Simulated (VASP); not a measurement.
## Mg2ZnN2: single point with PBE

The system is Mg2ZnN2.

```
CELL_PARAMETERS angstrom
-1.57905 1.57905 6.12210
1.57905 -1.57905 6.12210
1.57905 1.57905 -6.12210
ATOMIC_POSITIONS crystal
Mg 0.32787 0.32787 0.00000
Mg 0.67213 0.67213 0.00000
Zn 0.00000 0.00000 0.00000
N 0.15054 0.15054 0.00000
N 0.84946 0.84946 0.00000
```

```yaml
Program: VASP 6.6.1
Task: single point
Functional: PBE
Potentials_or_basis: VASP PAW PBE potentials, release 64 (Mg_sv, Zn, N)
Cutoff: 600 eV
k_mesh: 12 × 12 × 12
Occupations: gaussian, width 0.02 eV
Spin: no spin polarisation
Dipole_correction: no
Further_INCAR_settings: ALGO = Normal; EDIFF = 1e-06; NBANDS = 29
```

```json
{
 "Pressure": "0.2 GPa",
 "Largest force": "0.101 eV/Å",
 "Band gap on the k mesh": "0.53 eV (least direct gap 0.60 eV)"
}
```

Forces in eV/Å, atoms in the order of the input:
```
Mg   0.000  0.000  0.006
Mg   0.000  0.000 -0.006
Zn   0.000  0.000  0.000
N    0.000  0.000  0.101
N    0.000  0.000 -0.101
```

Stress tensor (GPa, compression positive):
```
-0.16  0.00  0.00
 0.00 -0.16  0.00
 0.00  0.00  0.83
```

Levels at points of the mesh, in eV from the valence-band top:
```
           k point  band 17  band 18  band 19  band 20  band 21  band 22  band 23  band 24  band 25  band 26
(0.00, 0.00, 0.00)    -2.13    -0.64    -0.64    -0.55    -0.55     0.66     5.04     7.16     7.42     9.03
(0.50, 0.00, 0.00)    -4.35    -2.89    -2.61    -0.56    -0.14     0.83     3.82     7.10     7.26     8.98
(0.50, 0.50, 0.00)    -3.28    -3.19    -2.51    -2.21    -1.99     2.50     3.02     3.67     5.85     7.21
(0.50, 0.50, 0.50)    -4.39    -1.11    -1.11    -0.01    -0.01     2.73     3.82     6.89     7.10     8.86
```

Run time: 23 min on 1 thread of Intel(R) Xeon(R) Platinum 8259CL CPU @ 2.50GHz (Skylake/Cascade Lake) (shared host), peak memory 0.6 GiB.

Caveat: the cutoff is under 1.25 times the usual one of these potentials, so pressure, stress and relaxed cells hold a basis-set (Pulay) error. A k mesh can miss the band edges.

Refining the calculation:

A setting needs another look in the VASP run above. ENCUT = 600 eV leaves little margin over the default cutoff (ENMAX) of the Mg_sv potential. An incomplete basis shows most in the stress, where it acts as a false pressure (Pulay stress), and so also in a relaxed cell. The usual choice for stresses is about 1.3 times the largest ENMAX.

The run was repeated with this line in the INCAR, and nothing else changed:

```
ENCUT = 650
```

|  | first run | second run |
| --- | --- | --- |
| pressure (GPa) | 0.17 | -0.03 |
| gap on the k mesh (eV) | 0.53 | 0.53 |
| largest force on an atom (eV/Å) | 0.101 | 0.102 |

With the change the pressure falls by 0.20 GPa. As far as this setting goes, the second run's values are the better ones. The other settings and the input cell are as before, and weren't tested.

Both runs used VASP 6.6.1, the later one in a build with local bug fixes that don't change this comparison. The second took 10 min on one core of an Intel Xeon 6975P-C, on a shared host.

Command line:

```sh
cat potpaw_PBE.64/Mg_sv/POTCAR potpaw_PBE.64/Zn/POTCAR potpaw_PBE.64/N/POTCAR > POTCAR
mpirun -np 1 vasp_std > vasp.out
```
